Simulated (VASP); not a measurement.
The system is C.

```xyz
4
Lattice="2.4571 0.0000 0.0000 -1.2286 2.1279 0.0000 0.0000 0.0000 6.2295" Properties=species:S:1:pos:R:3 pbc="T T T"
C     0.0000    0.0000    4.6721
C     0.0000    0.0000    1.5574
C     0.0000    1.4186    4.6721
C     1.2286    0.7093    1.5574
```

| Item | Value |
| --- | --- |
| Program | VASP 6.6.1 |
| Task | relaxation of cell and atoms |
| Functional | PBE |
| Dispersion | D3(BJ) |
| Potentials or basis | VASP PAW PBE potentials, recommended |
| Cutoff | 350 eV |
| k mesh | 15 × 15 × 6 |
| Occupations | gaussian, width 0.02 eV |
| Spin | no spin polarisation |

At the start: pressure -2.3 GPa; volume 8.14 Å³/atom.

**Question.** How do energy, volume and symmetry change on relaxing?

**Answer.** After 5 steps the energy has fallen by 3.2 meV/atom and the volume is 7.91 Å³/atom (-2.9 %); space group P6_3/mmc (No. 194).

The path:
| step | energy change (eV) | largest force (eV/Å) | pressure (GPa) | volume (Å³) |
| --- | --- | --- | --- | --- |
| 1 | 0.0000 | 0.0000 | -2.26 | 32.57 |
| 2 | -0.0063 | 0.0000 | 1.52 | 32.03 |
| 3 | -0.0064 | 0.0000 | 2.10 | 31.95 |
| 4 | -0.0097 | 0.0000 | 1.46 | 31.85 |
| 5 | -0.0127 | 0.0000 | 0.01 | 31.63 |

Final structure:
```cif
data_structure
_symmetry_space_group_name_H-M 'P 1'
_symmetry_Int_Tables_number 1
_cell_length_a 2.4559
_cell_length_b 2.4559
_cell_length_c 6.0555
_cell_angle_alpha 90.000
_cell_angle_beta 90.000
_cell_angle_gamma 120.000
_cell_volume 31.63
loop_
_atom_site_label
_atom_site_type_symbol
_atom_site_fract_x
_atom_site_fract_y
_atom_site_fract_z
_atom_site_occupancy
C1 C 0.00000 0.00000 0.75000 1
C2 C 0.00000 0.00000 0.25000 1
C3 C 0.33333 0.66667 0.75000 1
C4 C 0.66667 0.33333 0.25000 1
```

The PBE+D3(BJ) cell relaxation behind this (4 atoms in its input) took 27 s of wall time on one MPI rank of Intel Xeon 6975P-C (Granite Rapids). Command: `mpirun -np 1 vasp_std > vasp.out`. The host was shared with other jobs, which can slow a run.

Checking the settings:

A setting needs another look in the VASP run above. ENCUT = 350 eV lies below the default cutoff (ENMAX) of the C potential. An incomplete basis shows most in the stress, where it acts as a false pressure (Pulay stress), and so also in a relaxed cell. The usual choice for stresses is about 1.3 times the largest ENMAX.

So the calculation was run again with this line in the INCAR, all else as before:

```
ENCUT = 520
```

|  | first run | second run |
| --- | --- | --- |
| relaxed volume per atom (Å³) | 7.91 | 8.80 |
| relaxed length of the first cell vector (Å) | 2.456 | 2.466 |
| relaxed length of the third cell vector (Å) | 6.055 | 6.681 |

With the change the relaxed volume per atom grows by 0.89 Å³ (11 %). As far as this setting goes, the second run's values are the better ones. But the second run ends far from its input cell, whose plane waves it kept, so it should be relaxed again from there. The other settings and the input cell are as before, and weren't tested.

Both runs used VASP 6.6.1, the later one in a build with local bug fixes that don't change this comparison. The second took 79 s on one core of an Intel Xeon 6975P-C, on a shared host.
